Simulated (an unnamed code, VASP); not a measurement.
**WSeS in two plane-wave programs**

Aim: how closely do two programs agree when they are given the same cell, functional and k mesh? Of the first pair: The structure shown is the end of the unnamed-code relaxation below.

Main program and level: unnamed code; plane waves, with VASP 6.6.1 beside it; PBEsol.

## 1. Starting point

The cell holds 3 atoms: 1 W, 1 S and 1 Se. Its edges and angles: a = 3.207 Å, b = 3.207 Å, c = 30.400 Å, α = 90.0°, β = 90.0°, γ = 120.0°. Vacuum lies along c.

## 2. The unnamed code: relaxation, PBEsol

The unnamed code runs on its PAW soft_1 files.

This run makes the geometry at which the two programs are then compared.

input.yaml

```yaml
crystal:
  lattice:
    - [3.206969325, 0.0, 0.0]
    - [-1.6034846625, 2.7773169046, 0.0]
    - [0.0, 0.0, 30.4]
  atoms:
    - { symbol: W, position: [0.3333333333, 0.6666666667, 0.3297472345] }
    - { symbol: S, position: [0.6666666667, 0.3333333333, 0.3801834669] }
    - { symbol: Se, position: [0.6666666667, 0.3333333333, 0.2736219301] }
  periodic: [true, true, false]
kpoints:
  mp_grid: { grid: [12, 12, 1] }
hamiltonian:
  xc: pbesol
  pseudopotentials: { kind: paw, paw: { folder: soft_1 }, xc_functional: pbe }
scf:
  occupations: { method: gaussian, width: 0.02 }
output:
  forces: true
  stress: true
  eigenvalues: true
  write_density: true
  write_potential: true
  elf: true
  volumetric_format: npy
relax:
  adjacent_minimum: "off"
  f_tol: 0.005
  max_steps: 80
  cell: { stress_2d_tol: 0.02 }
```

Run with:

```bash
dft run input.yaml --threads 4 --pin off --max-ram 16384MiB --backend cpu --events-out ev --progress --plain --runs-dir out
```

Numbers of over 12 decimals in the logs are rounded to 6 here.

Output:

```text
Engine: dft, aarch64-unknown-linux-gnu
Pseudopotentials: kind: paw
Pseudopotential: W, paw, valence charge 14, recommended cutoff 420 eV (normal), soft_1/W.paw
Pseudopotential: S, paw, valence charge 6, recommended cutoff 420 eV (normal), soft_1/S.paw
Pseudopotential: Se, paw, valence charge 16, recommended cutoff 420 eV (normal), soft_1/Se.paw
Functional definition: PBEsol
  exchange = pbesol_x
  correlation = pbesol_c
Crystal: 3 atoms, lattice volume = 270.766 Å³
Basis set: ecut = 420 eV, 5357 PW (Γ), exchange–correlation on 48×48×432 points (8 copies of the dense FFT grid, shifted against one another)
Bands: 22, of which v1, the nominal top of the filled ones, is band 18 counted from 1 (17 counted from 0)
Symmetry: 6 space group operations
Space group: P3m1 (ITA 156), of the structure as read, at distance tolerance 6.5e-5 Å
k-points: 19 of 144 (time reversal used)
Non-local potential: W, projectors of the file, l = 0: 3, l = 1: 2, l = 2: 2, l = 3: 1
Non-local potential: S, projectors of the file, l = 0: 2, l = 1: 2, l = 2: 1
Non-local potential: Se, projectors of the file, l = 0: 2, l = 1: 2, l = 2: 3, l = 3: 1
PAW form: soft (Blöchl's): semilocal exchange-correlation on the pseudo side does not see the compensation charge
PAW frozen core: W, regenerated for the run's functional, and the local potential with it (the file was generated under x = pbe(κ = 0.804, μ = 0.219515), c = pbe(β = 0.066725))
PAW frozen core: S, regenerated for the run's functional, and the local potential with it (the file was generated under x = pbe(κ = 0.804, μ = 0.219515), c = pbe(β = 0.066725))
PAW frozen core: Se, regenerated for the run's functional, and the local potential with it (the file was generated under x = pbe(κ = 0.804, μ = 0.219515), c = pbe(β = 0.066725))
PAW one-centre angular grid: W, 590 points (default); XC on 64 Gauss nodes
PAW one-centre angular grid: S, 110 points (default); XC on 64 Gauss nodes
PAW one-centre angular grid: Se, 590 points (default); XC on 64 Gauss nodes
Initial density: superposition of atomic densities (neutral atoms: chi_scale 0, normalization atom)
Initial wavefunctions: pseudopotential atomic-orbital guess
Functional: x = pbesol(κ = 0.804, μ = 0.123457), c = pbesol(β = 0.046)
SCF iter   1: F=—  HF=-16569.301985 eV  |F-HF|=—  |Δ(HF+E_count)|=         —  Δρ=1.80e-2  dr2=1.51e0  ethr=3.10e-3  ⟨swp⟩=18.2  Hψ=3854  notcnv=0
preconditioner: auto → Resta (q_TF=auto, 1.949 Å⁻¹)  ε∞=2.2  [insulator: Δε(μ)=1.762 eV  Ē_g=8.847 eV  σ=0.020 eV  W_gap=1.00  n_scr=18 (ndim 8)  ℏωp=9.6 eV  f_vac=0.763  D(μ)=0.00/eV (n_scr^D=0)  ε∞_Penn≈2.2  vacuum switching on, ρ_ref=5.7e-3 e/Å³]
SCF iter   2: F=—  HF=-16569.012580 eV  |F-HF|=—  |Δ(HF+E_count)|=   2.89e-1  Δρ=9.83e-3  dr2=1.18e0  ethr=3.10e-3  ⟨swp⟩=4.2  Hψ=943  notcnv=0
SCF iter   3: F=—  HF=-16569.000741 eV  |F-HF|=—  |Δ(HF+E_count)|=   1.18e-2  Δρ=7.17e-3  dr2=1.24e0  ethr=3.10e-3  ⟨swp⟩=4.1  Hψ=734  notcnv=0
SCF iter   4: F=—  HF=-16568.881753 eV  |F-HF|=—  |Δ(HF+E_count)|=   1.19e-1  Δρ=2.30e-3  dr2=9.66e-3  ethr=3.10e-3  ⟨swp⟩=3.3  Hψ=705  notcnv=0
SCF iter   5: F=—  HF=-16568.890546 eV  |F-HF|=—  |Δ(HF+E_count)|=   8.79e-3  Δρ=1.74e-3  dr2=1.91e-2  ethr=2.68e-5  ⟨swp⟩=4.7  Hψ=1237  notcnv=0
SCF iter   6: F=—  HF=-16568.887421 eV  |F-HF|=—  |Δ(HF+E_count)|=   3.12e-3  Δρ=5.72e-4  dr2=2.31e-3  ethr=2.68e-5  ⟨swp⟩=3.6  Hψ=858  notcnv=0
SCF iter   7: F=—  HF=-16568.887122 eV  |F-HF|=—  |Δ(HF+E_count)|=   2.99e-4  Δρ=1.80e-4  dr2=2.85e-4  ethr=6.41e-6  ⟨swp⟩=2.9  Hψ=906  notcnv=0
SCF iter   8: F=—  HF=-16568.887067 eV  |F-HF|=—  |Δ(HF+E_count)|=   5.46e-5  Δρ=5.18e-5  dr2=6.89e-6  ethr=7.92e-7  ⟨swp⟩=3.7  Hψ=877  notcnv=0
SCF iter   9: F=—  HF=-16568.887066 eV  |F-HF|=—  |Δ(HF+E_count)|=   1.46e-6  Δρ=1.02e-5  dr2=9.84e-7  ethr=1.91e-8  ⟨swp⟩=3.1  Hψ=876  notcnv=0
SCF iter  10: F=—  HF=-16568.887066 eV  |F-HF|=—  |Δ(HF+E_count)|=   2.96e-8  Δρ=7.61e-6  dr2=2.25e-7  ethr=2.73e-9  ⟨swp⟩=3.2  Hψ=898  notcnv=0
SCF iter  11: F=-16568.887066 eV  HF=-16568.887066 eV  |F-HF|=4.06e-9  |Δ(HF+E_count)|=   1.60e-8  Δρ=1.43e-6  dr2=9.48e-9  ethr=2.78e-10  ⟨swp⟩=19.4  Hψ=4550  notcnv=0
SCF 1 converged in 11 iterations: F = -16568.887066 eV  dr2 = 9.48e-9
  greatest PAW one-centre occupation: 1.000 electrons in one spin orbital (limit 2), on the Se atom at site 2 (counted from 0), in its partial waves of l = 2
relax step   1: F+E_penalty+E_count = -16568.88706590 eV  Δ(F+E_penalty+E_count) = +0.000e0 eV  max|allowed force component| = 2.559e-3 eV/Å  Δτ_max = 0.0000 Å  P = +0.006 N/m  Ω = 270.766 Å³  fix = [c, alpha, beta]  reactions: c +0.000 N/m  (11 SCF iters, dr2 threshold 1.00e-7 eV, accepted)
Initial density: handed on by an earlier stage of this run
Initial wavefunctions: pseudopotential atomic-orbital guess (no wavefunctions were taken with the density)
iter 1 solved again at ethr=4.85e-7 eV; its pass at ethr=3.10e-3 eV (dr2=1.75e-4 eV) is discarded
SCF iter   1: F=—  HF=-16568.887063 eV  |F-HF|=—  |Δ(HF+E_count)|=         —  Δρ=2.68e-6  dr2=3.15e-8  ethr=4.85e-7  ⟨swp⟩=5.9  Hψ=5586  notcnv=0
eigensolver tolerance schedule: the retry pair's looser diagonalisation over-reported the residual by 5549.24 of it (diagonalisation noise at 6.61 of the residual, at the tolerance the schedule requests for it); recorded, not acted on — ethr = c·dr2/N_el stays at c = 1.0e-1
preconditioner: auto → Resta (q_TF=auto, 1.949 Å⁻¹)  ε∞=2.2  [insulator: Δε(μ)=1.826 eV  Ē_g=8.622 eV  σ=0.020 eV  W_gap=1.00  n_scr=18 (ndim 8)  ℏωp=9.6 eV  f_vac=0.769  D(μ)=0.00/eV (n_scr^D=0)  ε∞_Penn≈2.2  vacuum switching on, ρ_ref=5.4e-3 e/Å³]
SCF iter   2: F=—  HF=-16568.887066 eV  |F-HF|=—  |Δ(HF+E_count)|=   2.67e-6  Δρ=1.64e-6  dr2=2.87e-8  ethr=8.74e-11  ⟨swp⟩=6.6  Hψ=1694  notcnv=0
SCF iter   3: F=—  HF=-16568.887066 eV  |F-HF|=—  |Δ(HF+E_count)|=   3.68e-9  Δρ=9.23e-7  dr2=3.75e-9  ethr=7.97e-11  ⟨swp⟩=2.3  Hψ=517  notcnv=0
SCF iter   4: F=—  HF=-16568.887066 eV  |F-HF|=—  |Δ(HF+E_count)|=   1.56e-9  Δρ=4.95e-7  dr2=2.87e-9  ethr=1.04e-11  ⟨swp⟩=3.3  Hψ=735  notcnv=0
SCF iter   5: F=—  HF=-16568.887066 eV  |F-HF|=—  |Δ(HF+E_count)|=   1.91e-9  Δρ=3.36e-7  dr2=2.13e-9  ethr=7.98e-12  ⟨swp⟩=3.3  Hψ=665  notcnv=0
SCF iter   6: F=—  HF=-16568.887066 eV  |F-HF|=—  |Δ(HF+E_count)|=   1.33e-9  Δρ=1.73e-7  dr2=2.04e-10  ethr=5.91e-12  ⟨swp⟩=2.7  Hψ=581  notcnv=0
SCF iter   7: F=—  HF=-16568.887066 eV  |F-HF|=—  |Δ(HF+E_count)|=  8.66e-10  Δρ=4.10e-8  dr2=1.65e-11  ethr=1.00e-12  ⟨swp⟩=3.6  Hψ=889  notcnv=0
SCF iter   8: F=-16568.887066 eV  HF=-16568.887066 eV  |F-HF|=7.28e-12  |Δ(HF+E_count)|=  7.28e-11  Δρ=1.37e-8  dr2=8.54e-13  ethr=1.00e-12  ⟨swp⟩=10.9  Hψ=3018  notcnv=0
SCF 2 converged in 8 iterations: F = -16568.887066 eV  dr2 = 8.54e-13
relax step   2: F+E_penalty+E_count = -16568.88706591 eV  Δ(F+E_penalty+E_count) = -6.628e-9 eV  max|allowed force component| = 2.557e-3 eV/Å  Δτ_max = 0.0000 Å  P = +0.006 N/m  Ω = 270.766 Å³  fix = [c, alpha, beta]  reactions: c +0.000 N/m  stress off target by 5.58e-3 N/m on what of the cell is left free  SCF on the basis re-selected at this cell (its energy is not comparable with the rows above)  (8 SCF iters)
basis re-selected at this cell: Δ(F+E_penalty+E_count) = -6.628e-9 eV, ΔP = +0.000 N/m vs the last step (what re-selecting the basis moved, of the pressure what is left beyond the Pulay correction that the steps carried, after the strain that the cell walked since its last selection, with what the two solves' SCF thresholds leave and, on support functions, any second-order correction that the steps lacked; it is no m [...]
SCF converged after 8 iterations
Free energy (F): -16568.887066 eV
Harris-Foulkes:  -16568.887066 eV  (|F-HF|=7.28e-12)
Internal energy: -16568.887066 eV  (E = F + TS)
E sigma→0 (E₀):  -16568.887066 eV
Fermi energy:    -4.548443 eV
--- Per-component energies (eV) ---
  E_band       = -1144.168567
  E_kinetic    = 640.164497
  E_local      = -83865.308013  (includes V_loc(G=0)·N_el)
  E_nonlocal   = -340.660515
  E_hartree    = 41594.803725
  E_xc         = -439.320528
  E_vxc        = -405.131567  (∫ρ·V_xc dr)
  E_paw        = -11129.597867  (= ΣΔE_a)
  E_vpaw       = -362.840033  (= ΣTr[D̂ρ^β])
  E_aug_tail   = -0.000211  (compensation charges beyond the density's cutoff)
  E_ewald      = 36969.739586
  E_core_change = 1.292259  (= ΣΔE_core)
  E_smearing   = -0.000000  (= −TS)
  E_closure    = 0.000000  (closes the sum)
  Σ components = -16568.887066   (vs F -16568.887066, Δ=0.00e0)
--- Forces (eV/Å), atoms counted from 1 ---
  atom   1  W      0.00000000    -0.00000000    -0.00212255
  atom   2  S      0.00000000     0.00000000     0.00255685
  atom   3  Se    -0.00000000     0.00000000    -0.00043447
  max |Σ_I F_I| component: 1.63e-7 eV/Å
--- 2D stress c σ (N/m, compression-positive) ---
        0.005579       0.000000       0.000000
        0.000000       0.005579       0.000000
        0.000000       0.000000       0.000000
  P = ½ c Tr σ = 0.0056 N/m
--- Band table (eV; the first three rows and the last of 19) ---
  k-point 0: bands = [... 14 lower, -7.7595, -6.6845, -6.6845, -5.5991, -2.4190, -2.4190, -2.1482, -2.1482]
  k-point 1: bands = [... 14 lower, -7.9166, -6.8435, -6.7034, -5.6330, -2.6192, -2.5365, -2.3484, -2.1467]
  k-point 2: bands = [... 14 lower, -7.9046, -7.1193, -6.8647, -5.8514, -3.2167, -2.6059, -2.6015, -1.7201]
  k-point 18: bands = [... 14 lower, -9.2679, -8.7821, -7.8101, -5.4614, -3.6295, -2.3692, -1.5465, 0.0043]
--- Relaxed structure (1 steps of the walk, 1 accepted, 1 SCFs on fresh bases) ---
  F+E_penalty+E_count = -16568.88706591 eV   max|allowed force component| = 2.557e-3 eV/Å   (the final SCF, on the basis selected at the relaxed cell)
  cell:  # Å, volume = 270.7658 Å³
    - [3.206969, 0.0, 0.0]
    - [-1.603485, 2.777317, 0.0]
    - [0.0, 0.0, 30.4]
  atoms:
    - { symbol: W, position: [0.333333, 0.666667, 0.329747] }
    - { symbol: S, position: [0.666667, 0.333333, 0.380183] }
    - { symbol: Se, position: [0.666667, 0.333333, 0.2736219301] }
```

It took 11 s on 4 threads of Arm Neoverse V1, shared host; peak memory 0.61 GiB.

## 3. VASP: single point, PBEsol, relaxed cell, pair 1

The same cell, functional, mesh and smearing now go to VASP, with its own data sets.

Lines of VASP's logs that name or quote its potential files are left out.

INCAR

```
SYSTEM = WSeS
PREC = Accurate
ENCUT = 520
EDIFF = 1E-06
NELM = 120
ISMEAR = 0
SIGMA = 0.02
LREAL = .FALSE.
ALGO = Normal
GGA = PS
NBANDS = 15
LASPH = .TRUE.
LORBIT = 11
LWAVE = .FALSE.
LCHARG = .FALSE.
ISIF = 2
LDIPOL = .TRUE.
IDIPOL = 3
DIPOL = 0.5 0.5 0.328
LVHAR = .TRUE.
GGA_COMPAT = .FALSE.
EFERMI = MIDGAP
NELMDL = -8
KPAR = 2
```

POSCAR

```
WSeS
1.0
    3.2069693250      0.0000000000      0.0000000000
   -1.6034846625      2.7773169046      0.0000000000
    0.0000000000      0.0000000000     30.4000000000
W S Se
1 1 1
Direct
    0.3333333333      0.6666666667      0.3297472345
    0.6666666666      0.3333333334      0.3801834669
    0.6666666666      0.3333333334      0.2736219301
```

KPOINTS

```
Automatic mesh
0
Gamma
12 12 1
0 0 0
```

The projector-augmented-wave data sets are W, S and Se (PBE family, release 64).

Run with:

```bash
mpirun -np 2 vasp_std
```

Output:

```text
[banner, memory and clock lines left out]
running    2 mpi-ranks, on    1 nodes
 distrk:  each k-point on    1 cores,    2 groups
 distr:  one band on    1 cores,    1 groups

 POSCAR found type information on POSCAR W S Se
 POSCAR found :  3 types and       3 ions
|                                                                             |
|               ----> ADVICE to this user running VASP <----                  |
|                                                                             |
|     You enforced a specific xc type in the INCAR file but a different       |
|     [... a line on the potential file left out ...]
|     I HOPE YOU KNOW WHAT YOU ARE DOING!                                     |
|                                                                             |

 LDA part: xc-table for (Slater+PW92), standard interpolation
 POSCAR, INCAR and KPOINTS ok, starting setup
 FFT: planning ... GRIDC
 FFT: planning ... GRID_SOFT
 FFT: planning ... GRID
 WAVECAR not read
 entering main loop
       N       E                     dE             d eps       ncg     rms          rms(c)
DAV:   1     0.139083744135E+03    0.13908E+03   -0.57205E+03   570   0.846E+02
DAV:   2    -0.706425060164E+01   -0.14615E+03   -0.13658E+03   925   0.158E+02
DAV:   3    -0.250979194154E+02   -0.18034E+02   -0.17916E+02   801   0.711E+01
DAV:   4    -0.254726107537E+02   -0.37469E+00   -0.37340E+00   769   0.129E+01
DAV:   5    -0.254800966516E+02   -0.74859E-02   -0.74836E-02   753   0.170E+00
DAV:   6    -0.254803752591E+02   -0.27861E-03   -0.27860E-03   778   0.338E-01
DAV:   7    -0.254803850053E+02   -0.97461E-05   -0.97460E-05   824   0.581E-02
DAV:   8    -0.254803855030E+02   -0.49775E-06   -0.49772E-06   706   0.128E-02    0.261E+01
DAV:   9    -0.244994046200E+02    0.98098E+00   -0.25068E+00   890   0.117E+01    0.110E+01
DAV:  10    -0.243566912018E+02    0.14271E+00   -0.10877E+00   773   0.799E+00    0.551E+00
DAV:  11    -0.242786592553E+02    0.78032E-01   -0.16569E-01   724   0.362E+00    0.783E-01
DAV:  12    -0.242775441901E+02    0.11151E-02   -0.29472E-02   794   0.118E+00    0.379E-01
DAV:  13    -0.242758731043E+02    0.16711E-02   -0.65020E-03   773   0.580E-01    0.143E-01
DAV:  14    -0.242758261858E+02    0.46918E-04   -0.52539E-04   794   0.176E-01    0.815E-02
[...]
DAV:  20    -0.242763265555E+02   -0.65384E-04   -0.26221E-06   733   0.828E-03    0.334E-03
DAV:  21    -0.242763491024E+02   -0.22547E-04   -0.89094E-07   669   0.399E-03    0.170E-03
DAV:  22    -0.242763649333E+02   -0.15831E-04   -0.49231E-07   667   0.292E-03    0.186E-03
DAV:  23    -0.242763707706E+02   -0.58374E-05   -0.14087E-07   649   0.138E-03    0.591E-04
DAV:  24    -0.242763764098E+02   -0.56392E-05   -0.14706E-07   580   0.117E-03    0.460E-04
DAV:  25    -0.242763787615E+02   -0.23517E-05   -0.42842E-08   579   0.604E-04    0.294E-04
DAV:  26    -0.242763810941E+02   -0.23326E-05   -0.62889E-08   544   0.762E-04    0.167E-04
DAV:  27    -0.242763820406E+02   -0.94653E-06   -0.17634E-08   537   0.553E-04
   1 F= -.24276382E+02 E0= -.24276382E+02  d E =0.000000E+00
```

Hardware: 2 MPI ranks of AMD EPYC 7R43 (Zen 3), shared host.

From OUTCAR (step 3):

```text
ion  position               nearest neighbor table
   1  0.333  0.667  0.330-   2 2.40   2 2.40   2 2.40   3 2.52   3 2.52   3 2.52
   2  0.667  0.333  0.380-   1 2.40   1 2.40   1 2.40
   3  0.667  0.333  0.274-   1 2.52   1 2.52   1 2.52

  LATTYP: Found a hexagonal cell.
 ALAT       =     3.2069693250
 C/A-ratio  =     9.4793547799

 Subroutine GETGRP returns: Found  6 space group operations
 (whereof  6 operations were pure point group operations)

The static configuration has the point symmetry C_3v.

 Found     19 irreducible k-points:

   k-points           NKPTS =     19   k-points in BZ     NKDIM =     19   number of bands    NBANDS=     15

   dimension x,y,z NGX =    24 NGY =   24 NGZ =  240
   dimension x,y,z NGXF=    48 NGYF=   48 NGZF=  480

   ENCUT  =  520.0 eV  38.22 Ry    6.18 a.u.   5.96  5.96 56.52*2*pi/ulx,y,z

   NELECT =      18.0000    total number of electrons

 k-points in reciprocal lattice and weights: Automatic mesh
   0.00000000  0.00000000  0.00000000       0.007
   0.08333333  0.00000000  0.00000000       0.042
   0.16666667  0.00000000  0.00000000       0.042
   0.25000000  0.00000000  0.00000000       0.042
   0.33333333  0.00000000  0.00000000       0.042
   0.41666667 -0.00000000  0.00000000       0.042
   0.50000000  0.00000000  0.00000000       0.021
   0.08333333  0.08333333  0.00000000       0.042
   0.16666667  0.08333333  0.00000000       0.083
[...]
0.33333333  0.25000000  0.00000000       0.083
   0.33333333  0.33333333  0.00000000       0.014

 dipolmoment           0.000000      0.000000      0.033895 electrons x Angstroem

 average (electrostatic) potential at core
       1 -48.4788       2 -94.5918       3 -61.2304

 E-fermi :  -2.2984

 k-point     1 :       0.0000    0.0000    0.0000
  band No.  band energies     occupation
    ...
      5      -5.8943      2.00000
      6      -5.5008      2.00000
      7      -4.4316      2.00000
      8      -4.4316      2.00000
      9      -3.3603      2.00000
     10      -0.1635      0.00000
     11      -0.1635      0.00000
     12       0.1171      0.00000
     13       0.1171      0.00000
     14       1.3595      0.00000
    ...

 k-point     2 :       0.0833    0.0000    0.0000
  band No.  band energies     occupation
    ...
      5      -5.8063      2.00000
      6      -5.6608      2.00000
      7      -4.5911      2.00000
      8      -4.4487      2.00000
      9      -3.3943      2.00000
     10      -0.3590      0.00000
     11      -0.2818      0.00000
     12      -0.0961      0.00000
     13       0.1185      0.00000
     14       1.5997      0.00000
    ...

 k-point     3 :       0.1667    0.0000    0.0000
  band No.  band energies     occupation
    ...
      5      -6.1968      2.00000
      6      -5.6453      2.00000
      7      -4.8693      2.00000
      8      -4.6088      2.00000
      9      -3.6121      2.00000
     10      -0.9611      0.00000
     11      -0.3522      0.00000
     12      -0.3515      0.00000
     13       0.5334      0.00000
     14       2.0421      0.00000
    ...

  Total       -0.1236023     -0.1236023     -0.0706342      0.0000000      0.0000000      0.0000000
  in kB       -0.7313805     -0.7313805     -0.4179569      0.0000000      0.0000000      0.0000000
  external PRESSURE =      -0.6269060 kB  Pullay stress =       0.0000000 kB

  energy-cutoff  :      520.00
  volume of cell :      270.77
      direct lattice vectors                 reciprocal lattice vectors
     3.206969325  0.000000000  0.000000000     0.311820881  0.180029870  0.000000000
    -1.603484663  2.777316905  0.000000000     0.000000000  0.360059739  0.000000000
     0.000000000  0.000000000 30.400000000     0.000000000  0.000000000  0.032894737

 POSITION                                       TOTAL-FORCE (eV/Angst)
 -----------------------------------------------------------------------------------
     -0.00000      1.85154     10.02432        -0.000000     -0.000000      0.010325
      1.60348      0.92577     11.55758         0.000000      0.000000     -0.022181
      1.60348      0.92577      8.31811         0.000000     -0.000000      0.011856
 -----------------------------------------------------------------------------------
    total drift:                                0.000000     -0.000000      0.000215

  FREE ENERGIE OF THE ION-ELECTRON SYSTEM (eV)
  ---------------------------------------------------
  free  energy   TOTEN  =       -24.2763820406 eV

  energy  without entropy=      -24.2763820406  energy(sigma->0) =      -24.27638204

 vacuum level on the upper side and lower side of the slab         2.588         1.899

 total charge
# of ion       s       p       d       tot
------------------------------------------
    1        0.553   0.680   4.273   5.506
    2        1.350   2.344   0.000   3.694
    3        1.477   2.358   0.073   3.907
--------------------------------------------------
tot          3.380   5.382   4.345  13.107

[... 3 further parts left out ...]
```

The run ends at a pressure of -0.06 GPa, with forces up to 0.022 eV/Å.

## 4. Side by side

Known differences besides the potentials themselves: the unnamed code cuts the interaction across the vacuum, VASP repeats the sheet with a dipole correction (LDIPOL); the data sets hold 36 valence electrons in the unnamed code (on its PAW soft_1 files) and 18 in VASP; the cutoff is 420 eV in the unnamed code and 520 eV in VASP; the unnamed code makes its cores anew for this functional, VASP keeps those of its PBE data sets. Total energies have different zeros and are not compared.

Compared:

| quantity | unnamed code | VASP | difference |
| --- | --- | --- | --- |
| gap on the k mesh (eV) | 1.826 | 1.822 | +0.004 |

The largest component of a force difference here is 25 meV/Å. A gap on the mesh is an upper bound, since the band edges may lie between its points; neither run holds spin-orbit coupling, which can move the band edges of a compound of W. Where the cell holds vacuum, a pressure given here is an average over it and none of the material.

(Continued in part 2 of 2.)

[Lines on the potential files, build, host, timing and source positions are cut from VASP's logs without a mark.]

[Logs are printed without paths, hosts, clocks, repeated set-up lines and the standing remarks that a program may print on its own settings, such as how far it seeks lower states.]

[Hosts, paths, dates, database ids (printed as entryN), source tags and the programs' standing remarks are cut or masked in the printed files.]
